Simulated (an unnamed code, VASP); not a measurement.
# Cross-check of Pb (Pb(111) film of 2 layers) between VASP and the unnamed code, part 2 of 2

One calculation is typed for both programs; each brings its own data sets. How far apart do they land? Of the first pair: The structure shown is the start of the unnamed-code relaxation below; VASP solves that cell, so the two are compared at the walk's first step.

VASP 6.6.1 and the unnamed code.

So far. Step 3 (VASP: single point, PBE, start cell, pair 1): The run ends at a pressure of -0.27 GPa, with forces up to 0.55 eV/Å.

**6. VASP: single point, PBE, relaxed cell, pair 2**

Level of this step: PBE; plane waves and PAW (Pb_d) (VASP).

The same cell, functional, mesh and smearing now go to VASP, with its own data sets.

Input file INCAR:

```
SYSTEM = Pb
PREC = Accurate
ENCUT = 400
EDIFF = 1E-06
NELM = 120
ISMEAR = 0
SIGMA = 0.1
LREAL = .FALSE.
ALGO = Normal
GGA = PE
NBANDS = 20
LORBIT = 11
LWAVE = .FALSE.
LCHARG = .FALSE.
ISIF = 2
LDIPOL = .TRUE.
IDIPOL = 3
DIPOL = 0.5 0.5 0.235
LVHAR = .TRUE.
LASPH = .TRUE.
GGA_COMPAT = .FALSE.
NELMDL = -8
KPAR = 2
```

Input file POSCAR:

```
Pb
1.0
    3.5315344808      0.0000000000      0.0000000000
   -1.7657672404      3.0583985747      0.0000000000
    0.0000000000      0.0000000000     29.5157663076
Pb
2
Direct
    0.0000000000      0.0000000000      0.1901952900
    0.3333333333      0.6666666667      0.2793124251
```

Input file KPOINTS:

```
Automatic mesh
0
Gamma
9 9 1
0 0 0
```

PAW data sets: Pb_d (PBE family, release 64).

The run is started by

```bash
> mpirun -np 2 vasp_std
```

Numbers of over 12 decimals in the logs are rounded to 6 here.

The program printed:

```text
[... set-up lines as in an earlier step ...]
 entering main loop
       N       E                     dE             d eps       ncg     rms          rms(c)
DAV:   1     0.247239067842E+03    0.24724E+03   -0.10512E+04   568   0.885E+02
DAV:   2     0.127667111497E+02   -0.23447E+03   -0.23048E+03   536   0.325E+02
DAV:   3    -0.629121939904E+01   -0.19058E+02   -0.19005E+02   572   0.127E+02
DAV:   4    -0.695145230980E+01   -0.66023E+00   -0.65992E+00   564   0.325E+01
[...]
DAV:  21    -0.689824362954E+01   -0.64880E-05   -0.16963E-07   440   0.186E-03    0.180E-04
DAV:  22    -0.689824685003E+01   -0.32205E-05   -0.86954E-08   380   0.149E-03    0.104E-04
DAV:  23    -0.689824757208E+01   -0.72205E-06   -0.98597E-09   404   0.740E-04
   1 F= -.68982476E+01 E0= -.68963274E+01  d E =-.384027E-02
```

OUTCAR, selected parts (step 6):

```text
  Total       -0.0388036     -0.0388036     -0.0253952      0.0000000      0.0000000      0.0000000
  in kB       -0.1950165     -0.1950165     -0.1276292      0.0000000      0.0000000      0.0000000
  external PRESSURE =      -0.1725541 kB  Pullay stress =       0.0000000 kB

 POSITION                                       TOTAL-FORCE (eV/Angst)
 -----------------------------------------------------------------------------------
      0.00000      0.00000      5.61376         0.000000     -0.000000     -0.003910
     -0.00000      2.03893      8.24412        -0.000000      0.000000      0.003910
 -----------------------------------------------------------------------------------
    total drift:                                0.000000     -0.000000      0.000016

  FREE ENERGIE OF THE ION-ELECTRON SYSTEM (eV)
  ---------------------------------------------------
  free  energy   TOTEN  =        -6.8982475721 eV

  energy  without entropy=       -6.8944073027  energy(sigma->0) =       -6.89632744

[... 1 part as in an earlier step ...]

[... 2 further parts left out ...]
[key lines of the parts left out:]
E-fermi :  -1.7000
```

The run ends at a pressure of -0.02 GPa, with forces up to 0.0039 eV/Å.

**7. Differences**

The largest component of a force difference here is 4 meV/Å. Where the cell holds vacuum, a pressure given here is an average over it and none of the material.

**8. VASP: zone-centre phonons, PBE**

Second derivatives magnify differences that forces hide, and they need a tight electronic threshold.

INCAR, as its differences from that of step 6:

```diff
@@ -2,7 +2,7 @@
 PREC = Accurate
-ENCUT = 400
-EDIFF = 1E-06
+ENCUT = 500
+EDIFF = 1E-08
 NELM = 120
-ISMEAR = 0
-SIGMA = 0.1
+ISMEAR = 1
+SIGMA = 0.2
 LREAL = .FALSE.
@@ -19,2 +19,3 @@
 LVHAR = .TRUE.
+IBRION = 8
 LASPH = .TRUE.
```

Input file POSCAR:

```
Pb
1.0
    3.5309195441      0.0000000000      0.0000000000
   -1.7654597721      3.0578660239      0.0000000000
    0.0000000000      0.0000000000     29.5157663076
Pb
2
Direct
    0.0000000000      0.0000000000      0.1901731783
    0.3333333333      0.6666666667      0.2793345368
```

Input file KPOINTS:

```
Automatic mesh
0
Gamma
6 6 1
0 0 0
```

The run is started by

```bash
> mpirun -np 2 vasp_std
```

The program printed:

```text
[... set-up lines as in an earlier step ...]
 entering main loop
       N       E                     dE             d eps       ncg     rms          rms(c)
DAV:   1     0.262009482386E+03    0.26201E+03   -0.11435E+04   328   0.104E+03
DAV:   2     0.157602188152E+02   -0.24625E+03   -0.24104E+03   308   0.331E+02
DAV:   3    -0.603296327727E+01   -0.21793E+02   -0.21716E+02   340   0.135E+02
DAV:   4    -0.679405613628E+01   -0.76109E+00   -0.76095E+00   352   0.352E+01
[...]
DAV:  24    -0.675593260479E+01   -0.11057E-06   -0.58250E-10   228   0.404E-04    0.269E-05
DAV:  25    -0.675593266652E+01   -0.61727E-07    0.44567E-10   216   0.174E-04    0.720E-06
DAV:  26    -0.675593267399E+01   -0.74751E-08    0.10945E-09   248   0.936E-05
   1 F= -.67559327E+01 E0= -.67522604E+01  d E =-.110169E-01
 Linear response reoptimize wavefunctions to high precision
DAV:   1    -0.675593267828E+01   -0.42837E-08    0.10976E-09   208   0.767E-05
DAV:   2    -0.675593267828E+01    0.00000E+00    0.11451E-09   240   0.309E-05
[...]
RMM:  11    -0.322205110408E+00    0.13060E-06   -0.42810E-08  1463   0.179E-04    0.571E-06
RMM:  12    -0.322205050772E+00    0.59636E-07   -0.25119E-08  1475   0.878E-05    0.214E-06
RMM:  13    -0.322205060705E+00   -0.99323E-08    0.70177E-09  1469   0.458E-05    0.161E-06
 first order change of Fermi-energy   0.30329E-03
 force on displaced ion       1 direction 1 :  -0.712  -0.000   0.000
 Linear response progress:
  Degree of freedom:   2/  2
       N       E                     dE             d eps       ncg     rms          rms(c)
RMM:   1    -0.447607001524E+00   -0.44761E+00    0.87077E-02   380   0.218E+01
RMM:   2    -0.404645560163E+00    0.42961E-01   -0.36597E-01   439   0.100E+01    0.479E-01
RMM:   3    -0.398886682536E+00    0.57589E-02   -0.22055E-01   448   0.366E+00    0.374E-01
RMM:   4    -0.366555637029E+00    0.32331E-01   -0.16969E-02   435   0.109E+00    0.575E-02
[...]
RMM:  24    -0.367868221918E+00   -0.89574E-07    0.52176E-10   524   0.100E-05    0.671E-07
RMM:  25    -0.367868243623E+00   -0.21705E-07   -0.49254E-10   456   0.395E-06    0.447E-07
RMM:  26    -0.367868245677E+00   -0.20535E-08   -0.19972E-10   432   0.324E-06    0.129E-07
 first order change of Fermi-energy  -0.14175E+01
 force on displaced ion       1 direction 3 :   0.000   0.000  -3.402
 Linear response finished
```

OUTCAR, selected parts (step 8):

```text
  Total        0.0549092      0.0549092      0.4457109     -0.0000000      0.0000000     -0.0000000
  in kB        0.2760547      0.2760547      2.2408018     -0.0000000      0.0000000     -0.0000000
  external PRESSURE =       0.9309704 kB  Pullay stress =       0.0000000 kB

 POSITION                                       TOTAL-FORCE (eV/Angst)
 -----------------------------------------------------------------------------------
      0.00000      0.00000      5.61311        -0.000000      0.000000     -0.179696
     -0.00000      2.03858      8.24477         0.000000     -0.000000      0.179696
 -----------------------------------------------------------------------------------
    total drift:                               -0.000000      0.000000      0.000007

[... 2 further parts left out ...]
```

Energies printed during the response cycles are not total energies of the cell.

**9. The unnamed code: zone-centre phonons, PBE**

The same cell, functional, mesh and smearing now go to the unnamed code, which takes its cutoff from its data sets.

The cell is taken from a series of runs on this material, whose earlier steps may have relaxed, scaled, displaced or heated it; both programs get it as it stands.

Input file input.yaml:

```yaml
crystal:
  lattice:
    - [3.5309195441, 0.0, 0.0]
    - [-1.7654597721, 3.0578660239, 0.0]
    - [0.0, 0.0, 29.5157663076]
  atoms:
    - { symbol: Pb, position: [0.0, 0.0, 0.1901731783] }
    - { symbol: Pb, position: [0.3333333333, 0.6666666667, 0.2793345368] }
  periodic: [true, true, false]
kpoints:
  mp_grid: { grid: [6, 6, 1] }
hamiltonian:
  xc: pbe
scf:
  occupations: { method: methfessel_paxton, width: 0.2 }
output:
  eigenvalues: true
phonons:
  method: dfpt
  qmesh: [2, 2, 1]
  temperatures: { t_max: 1000, t_step: 50 }
  qpath:
    path:
      - [0.0, 0.0, 0.0]
      - [0.5, 0.0, 0.0]
      - [0.33333333, 0.33333333, 0.0]
      - [0.0, 0.0, 0.0]
    npoints: 10
```

The run is started by

```bash
> dft run input.yaml --threads 4 --pin off --max-ram 16384MiB --backend cpu --events-out ev --progress --plain --runs-dir out
```

The program printed:

```text
[...]
largest difference from the sums on the solved wave vectors: F 1.96e-1 eV, S 2.48e-4 and C_V 5.21e-5 eV/K
  zero-point energy: 0.015451 eV/cell   skipped modes (ω ≤ 0): 41, of them read as no rigid motion or as one in doubt: 38 (8.925e-1 modes/cell left out, lowest -26.67 cm⁻¹)   left out of the sums: 1.50e-1 of the cell's modes: C_V's classical limit lies that fraction below 3 k_B per atom; for a crystal, a wire or a layer, F and S can be off by more, and a phonons.interpolated_qmesh denser along its periods is the remedy for the sampling
[key lines of the parts left out:]
SCF converged after 10 iterations
Free energy (F): -23812.452181 eV
Fermi energy:    -3.599227 eV
```

The job ended after 23 s (4 threads of Arm Neoverse V1, shared host; peak memory 0.91 GiB).

**10. Comparison**

What differs besides the data sets and the points named for the pairs above, as far as they apply: VASP's run holds the zone centre alone; the cutoff is 420 eV in the unnamed code and 500 eV in VASP. Total energies have different zeros and are not compared.

Compared:

| quantity | unnamed code | VASP | difference |
| --- | --- | --- | --- |
| optical mode 1 to 2 (cm⁻¹) | 42.3 | 43.2 | -0.9 |
| optical mode 3 (cm⁻¹) | 95.1 | 94.5 | +0.60 % |

Modes are paired by rising frequency, not by their patterns, so a pair may set unlike modes beside each other; they are those without the splitting of longitudinal modes. Where the cell holds vacuum, a pressure given here is an average over it and none of the material.

**11. Summary of results**

| Item | Value |
| --- | --- |
| r.m.s. force difference (single point, PBE, start cell, pair 1) | 0.27 % of the r.m.s. force |
| r.m.s. force difference (single point, PBE, relaxed cell, pair 2) | 2.3 meV/Å |
| r.m.s. difference of the optical zone-centre modes, each program's sorted by frequency (zone-centre phonons, PBE) | 0.83 cm⁻¹ |
| difference in optical mode 3 (zone-centre phonons, PBE) | +0.6 % |

The r.m.s. force difference is 2.3 meV/Å (single point, PBE, relaxed cell, pair 2), within the 12 meV/Å picked in this series as the mark of a large difference. Among the rows given in per cent, the largest difference of the zone-centre phonons, PBE pair is in optical mode 3, +0.6 %. 1 further pair of this series is not shown here. How closely two codes agree says nothing of how well the functional describes the real material.

**A check: the dipole correction in a response run**

The input of VASP's phonon run in step 8 combines linear response (IBRION = 8) with the dipole correction (LDIPOL). VASP doesn't warn of that, but in this version the combination can spoil the modes that move atoms along the normal.

The rerun leaves the dipole correction out. Changes to INCAR:

```diff
-LDIPOL = .TRUE.
-IDIPOL = 3
-DIPOL = 0.5 0.5 0.235
-LVHAR = .TRUE.
```

Before and after:

| run | LDIPOL |
| --- | --- |
| first run | on |
| rerun | off |
| finite displacements | on |

The modes in cm⁻¹, with imaginary ones negative and each column sorted, so that a row need not be the same vibration throughout:

| no. | first run | rerun | finite displacements | unnamed code, unchanged |
| --- | --- | --- | --- | --- |
| 1 | 0.0 | 0.0 | 0.0 | 0.0 |
| 2 | 0.0 | 0.0 | 0.0 | 0.0 |
| 3 | 0.0 | 0.0 | 0.0 | 0.0 |
| 4 | 43.2 | 43.2 | 42.8 | 42.3 |
| 5 | 43.2 | 43.2 | 42.8 | 42.3 |
| 6 | 94.5 | 95.0 | 94.8 | 95.1 |

Finite displacements (IBRION = 6) are an independent check, and do work with the dipole correction. Row by row, the rerun and that check differ by at most 0.5 cm⁻¹. The first run was on 2 MPI ranks of AMD EPYC 9R45 (Zen 5), shared host. The new runs used another build of VASP 6.6.1, on 2 MPI ranks of AMD EPYC (Zen 4) in a virtual machine, shared host.

Row by row, the first run and the rerun differ by at most 0.5 cm⁻¹. Row by row, the rerun and the unnamed code differ by at most 1.0 cm⁻¹. The other numbers above are still those of the first settings.

[Lines on the potential files, build, host, timing and source positions are cut from VASP's logs without a mark.]

[Logs are printed without paths, hosts, clocks, repeated set-up lines and the standing remarks that a program may print on its own settings, such as how far it seeks lower states.]

[Hosts, paths, dates, database ids (printed as entryN), source tags and the programs' standing remarks are cut or masked in the printed files.]

[VASP runs that did not converge can be left out without a line of their own.]
